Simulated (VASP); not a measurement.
Here is a VASP 6.6.1 calculation.

The input INCAR:

```
SYSTEM = Sc
ALGO = Normal ; EDIFF = 1E-6
EDIFFG = -0.01 ; ENCUT = 600
IBRION = 2 ; ISIF = 8
ISMEAR = -1 ; LASPH = .True.
LCHARG = .False. ; LREAL = .False.
LWAVE = .False. ; NELM = 100
NSW = 80 ; PREC = Accurate
SIGMA = 0.1
```

File KPOINTS:

```
k-points
0
Gamma
  4 4 4
  0 0 0
```

File POSCAR:

```
Sc
1.0
    4.6400000000      0.0000000000      0.0000000000
    0.0000000000      4.6400000000      0.0000000000
    0.0000000000      0.0000000000      4.6400000000
Sc
4
Direct
    0.0000000000      0.0000000000      0.0000000000
    0.0000000000      0.5000000000      0.5000000000
    0.5000000000      0.0000000000      0.5000000000
    0.5000000000      0.5000000000      0.0000000000
```

Potentials or basis: VASP PAW LDA potentials, release 64 (Sc_sv).

The run is started by

```console
$ cat potpaw_LDA.64/Sc_sv/POTCAR > POTCAR
$ mpirun -np 1 vasp_std > vasp.out
```

(1) Predict the relaxed volume.

(2) Predict the space group after relaxing (to 0.05 Å).

(3) Estimate the band gap on the k mesh.

Answers

(1) 22.53 Å³/atom.

(2) Fm-3m (No. 225).

(3) zero (band 22 reaches 4.58 eV, above the bottom of band 23 at 3.26 eV).

The LDA cell relaxation behind this (4 atoms in its input) took 54 s of wall time on one MPI rank of AMD EPYC 7R43 (Zen 3). The host was shared with other jobs.

A closer look at the VASP input:

The output of the VASP run above holds a warning:

```
Your highest band is occupied at some k-points! Unless you are
performing a calculation for an insulator or semiconductor, without
unoccupied bands, you have included TOO FEW BANDS!! Please increase
the parameter NBANDS in file INCAR to ensure that the highest band
is unoccupied at all k-points. It is always recommended to include
a few unoccupied bands to accelerate the convergence of
molecular-dynamics runs (even for insulators or semiconductors),
since the presence of unoccupied bands improves wavefunction
prediction and helps to suppress 'band-crossings'.
```

With 26 bands the highest one wasn't always empty. A run without an empty band can't tell whether further states should be occupied, and if they should, its results are off.

The run was repeated with this line in the INCAR, all else as before:

```
NBANDS = 37
```

The warning no longer appears.

|  | first run | second run |
| --- | --- | --- |
| relaxed volume per atom (Å³) | 22.53 | 22.53 |

Here the values hardly move, which could only be known by checking.

Both runs used VASP 6.6.1, the later one in a build with local bug fixes. The second took 91 s on one core of an Intel Xeon Platinum 8375C, on a shared host.
